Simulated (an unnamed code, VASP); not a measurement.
# Ba4Sr3Li4Zr2Si34O81 (glassy 76SiO2-9BaO-7SrO-4Li2O-4ZrO2 (mol %)): VASP beside the unnamed code, part 2 of 2

Wanted: the spread between two codes on one cell, functional and k mesh. Of the first pair: The structure shown is the start of the unnamed-code relaxation below; VASP solves that cell, so the two are compared at the walk's first step.

VASP 6.6.1 and the unnamed code.

So far. Step 4 (Differences): The forces differ by 27 meV/Å r.m.s., which is 2.7 % of the r.m.s. force of 0.995 eV/Å (both taken over all components).

### 6. VASP: single point, PBE, relaxed cell, pair 2

Level of this step: PBE; plane waves and PAW (Si, Ba_sv, Sr_sv, Li_sv, Zr_sv, O) (VASP).

The same cell, functional and mesh now go to VASP, with its own data sets.

File INCAR:

```
SYSTEM = Ba4Sr3Li4Zr2Si34O81
PREC = Accurate
ENCUT = 750
EDIFF = 1E-06
NELM = 120
ISMEAR = 0
SIGMA = 0.01
LREAL = Auto
ALGO = Normal
GGA = PE
NBANDS = 464
LASPH = .TRUE.
LORBIT = 11
LWAVE = .FALSE.
LCHARG = .FALSE.
ISIF = 2
GGA_COMPAT = .FALSE.
EFERMI = MIDGAP
NCORE = 4
```

File POSCAR:

```
Ba4Sr3Li4Zr2Si34O81
1.0
   12.1577870000     -0.0905340000     -0.0736990000
   -0.0905340000     12.1968610000      0.3830780000
   -0.0736990000      0.3830780000     12.1549910000
Si Ba Sr Li Zr O
34 4 3 4 2 81
Direct
    0.4761200000      0.9496600000      0.3135900000
    0.4468500000      0.0176100000      0.9476800000
    0.9022000000      0.4047700000      0.6204000000
    0.4406000000      0.8348800000      0.7936200000
    0.2900400000      0.1524700000      0.7816700000
    0.0983400000      0.5885700000      0.0098200000
    0.4504400000      0.5637400000      0.8507500000
    0.0065000000      0.8240400000      0.0544900000
    0.3896200000      0.1331100000      0.1497400000
    0.3296400000      0.5128600000      0.0676100000
    0.9906200000      0.7154800000      0.4326400000
    0.6089100000      0.0085000000      0.6700300000
    0.3691100000      0.4535400000      0.3188500000
    0.2765700000      0.8737500000      0.4354800000
    0.0444400000      0.1576100000      0.7851500000
    0.7448800000      0.7906200000      0.0939900000
    0.7325000000      0.2827000000      0.3632400000
    0.8070000000      0.3623500000      0.0575800000
    0.0120100000      0.9150200000      0.7975300000
    0.2011700000      0.3017000000      0.1179000000
    0.7071100000      0.9567300000      0.4296900000
    0.6733000000      0.0324600000      0.0500600000
    0.0849100000      0.9203000000      0.2835000000
    0.6092100000      0.2370000000      0.1447900000
    0.0588100000      0.2344600000      0.5230600000
    0.4841300000      0.4751700000      0.5136500000
    0.8988600000      0.1202900000      0.0796800000
    0.7266600000      0.5022900000      0.4771700000
    0.8749400000      0.7530800000      0.6642800000
    0.0411200000      0.5816600000      0.7437000000
[... 92 atom lines left out ...]
    0.8391200000      0.5101400000      0.5512600000
    0.8101600000      0.3184000000      0.6651100000
    0.4502000000      0.3504600000      0.5522700000
    0.9321400000      0.7522700000      0.5442500000
    0.9701400000      0.0426200000      0.7975300000
    0.5789000000      0.0424100000      0.9516500000
```

File KPOINTS:

```
Automatic mesh
0
Gamma
1 1 1
0 0 0
```

PAW data sets: Si, Ba_sv, Sr_sv, Li_sv, Zr_sv and O (PBE family, release 64).

Launch:

```sh
> mpirun -np 16 vasp_gam
```

Numbers of over 12 decimals in the logs are rounded to 6 here.

Output:

```text
[... set-up lines as in an earlier step ...]
 entering main loop
       N       E                     dE             d eps       ncg     rms          rms(c)
DAV:   1     0.856938792305E+04    0.85694E+04   -0.51823E+05   928   0.208E+03
DAV:   2    -0.292889120233E+03   -0.88623E+04   -0.85271E+04  1152   0.446E+02
DAV:   3    -0.108487986369E+04   -0.79199E+03   -0.78645E+03  1096   0.140E+02
DAV:   4    -0.111552024823E+04   -0.30640E+02   -0.30514E+02  1312   0.250E+01
[...]
DAV:  18    -0.977299083196E+03    0.15855E-05   -0.21798E-05  1088   0.781E-03    0.139E-02
DAV:  19    -0.977299085132E+03   -0.19361E-05   -0.14215E-05  1064   0.849E-03    0.639E-03
DAV:  20    -0.977299085229E+03   -0.97229E-07   -0.52580E-06  1024   0.438E-03
   1 F= -.97729909E+03 E0= -.97729909E+03  d E =0.000000E+00
```

OUTCAR, selected parts (step 6):

```text
  Total        2.6457067      1.6384772      1.2337683     -0.1298405      0.7257576     -0.0005025
[...]
2.75449      7.29774      0.62884        -0.011041      0.009982     -0.003714
     11.68544      3.19373     10.23617        -0.030396      0.032709      0.019672
      0.35665      0.57015      3.73458        -0.042234      0.000323     -0.003931
      4.49839      6.48934      2.54499        -0.018382     -0.013995      0.018905
      8.53845      0.95521      8.99045         0.030557     -0.002146      0.066085
     10.54778      9.91996      1.16958        -0.012915     -0.005670      0.003018
      0.48113      8.50269      0.97750         0.007245     -0.005465     -0.024804
      0.84390      7.68411      5.61633         0.026391     -0.024856      0.004964
     10.20135      5.39138     11.48903         0.050820     -0.069858      0.004996
      1.39252      3.30160      0.34618        -0.011548     -0.007057     -0.023073
      6.30371      1.41873      7.63996        -0.072513     -0.006025     -0.033060
      8.67311      8.90627      2.88303         0.023383      0.028176      0.002064
     11.92115      4.39495      6.51934        -0.004907     -0.013629      0.007576
      9.51705      1.27605     12.11666         0.035086      0.019983      0.014389
[...]
-----------------------------------------------------------------------------------
    total drift:                               -0.016525      0.024786      0.004102

  FREE ENERGIE OF THE ION-ELECTRON SYSTEM (eV)
  ---------------------------------------------------
  free  energy   TOTEN  =      -977.2990852290 eV

  energy  without entropy=     -977.2990852290  energy(sigma->0) =     -977.29908523

[... 1 part as in an earlier step ...]

[... 1 further part left out ...]
[key lines of the parts left out:]
E-fermi :   4.0032
```

The run ends at a pressure of 0.16 GPa, with forces up to 0.22 eV/Å.

### 7. Comparison

What differs besides the data sets and the points named for the pairs above, as far as they apply: the cutoff is 420 eV in the unnamed code and 750 eV in VASP (PREC = Accurate, projectors in real space). Total energies have different zeros and are not compared.

Both answers:

| quantity | unnamed code | VASP | difference |
| --- | --- | --- | --- |
| pressure (GPa) | 0.01 | 0.16 | -0.15 |
| gap on the k mesh (eV) | 3.729 | 3.727 | +0.002 |

Forces on 7 of the 128 atoms, those with the largest forces and the largest differences (eV/Å; atoms numbered as in POSCAR):

| atom | unnamed code x, y, z | VASP x, y, z |
| --- | --- | --- |
| Si12 | 0.002, -0.001, 0.002 | 0.018, -0.093, -0.002 |
| Ba35 | 0.002, 0.000, -0.004 | -0.089, 0.069, -0.085 |
| Ba36 | 0.006, -0.001, 0.002 | 0.053, 0.089, 0.193 |
| Ba38 | 0.001, -0.003, -0.004 | -0.004, 0.003, 0.121 |
| O102 | -0.003, -0.001, -0.004 | -0.155, 0.036, -0.050 |
| O105 | 0.003, -0.010, -0.004 | -0.100, -0.062, -0.002 |
| O119 | -0.009, 0.002, 0.007 | -0.074, -0.061, -0.036 |

The forces differ by 31 meV/Å r.m.s., where the r.m.s. force is 0.007 eV/Å in the unnamed code and 0.032 eV/Å in VASP: the atoms lie near their places of rest in the unnamed code, so a percentage would say little (all taken over all components). A gap on the mesh is an upper bound, since the band edges may lie between its points.

### 8. Summary of results

```yaml
r_m_s_force_difference_single_point_pbe_start_cell_pair_1: 2.7 % of the r.m.s. force
r_m_s_force_difference_single_point_pbe_relaxed_cell_pair_2: 31 meV/Å
```

The r.m.s. force difference is 31 meV/Å (single point, PBE, relaxed cell, pair 2), beyond the 12 meV/Å picked in this series as the mark of a large difference. What causes the difference of the single point, PBE, relaxed cell, pair 2 pair stays open here. Such differences can come from data sets, numerical settings and the points named under the comparisons, not from the functional's error against experiment.

### A check: projectors in real space

The input of VASP's single point in step 6 has LREAL = Auto at a cutoff of 750 eV. Projectors in real space are an approximation, made from tables in the data sets that end at a certain wave vector. This cutoff goes past that end. A repeat of the run shows the one line in which VASP says so:

```text
WARNING: PSMAXN for non-local potential too small
```

The rerun applies the projectors in reciprocal space. Changes to INCAR:

```diff
-LREAL = Auto
+LREAL = .FALSE.
```

Started by `mpirun -np 16 vasp_gam`, it ends with:

```text
DAV:  18    -0.977294418124E+03    0.15813E-05   -0.21795E-05  1088   0.781E-03    0.139E-02
DAV:  19    -0.977294420056E+03   -0.19324E-05   -0.14211E-05  1064   0.849E-03    0.638E-03
DAV:  20    -0.977294420155E+03   -0.99186E-07   -0.52444E-06  1024   0.437E-03
   1 F= -.97729442E+03 E0= -.97729442E+03  d E =0.000000E+00
```

Before and after:

| run | LREAL | energy (eV) | gap (eV) | pressure (GPa) | largest force (eV/Å) |
| --- | --- | --- | --- | --- | --- |
| first run | Auto | -977.2991 | 3.727 | 0.16 | 0.219 |
| rerun | off | -977.2944 | 3.727 | 0.17 | 0.219 |

The rerun's log has the line on PSMAXN too, since the cutoff is the same. The first run was on 16 MPI ranks of Intel Xeon 6975P-C (Granite Rapids), shared host. The rerun used another build of VASP 6.6.1, on 16 MPI ranks of AMD EPYC (Zen 3) in a virtual machine, shared host.

The energy goes from -977.2991 to -977.2944 eV. Single force components change by up to 0.015 eV/Å. The other numbers above are still those of the first settings.

Beside the unnamed code, whose run is unchanged (differences are the unnamed code less VASP):

| quantity | unnamed code | VASP, first | VASP, rerun | difference, first | difference, rerun |
| --- | --- | --- | --- | --- | --- |
| gap (eV) | 3.729 | 3.727 | 3.727 | +0.002 | +0.002 |
| pressure (GPa) | 0.01 | 0.16 | 0.17 | -0.15 | -0.16 |

The r.m.s. difference from the unnamed code's forces goes from 31 to 31 meV/Å.

[Lines on the potential files, build, host, timing and source positions are cut from VASP's logs without a mark.]

[Logs are printed without paths, hosts, clocks, repeated set-up lines and the standing remarks that a program may print on its own settings, such as how far it seeks lower states.]

[Hosts, paths, dates, database ids (printed as entryN), source tags and the programs' standing remarks are cut or masked in the printed files.]
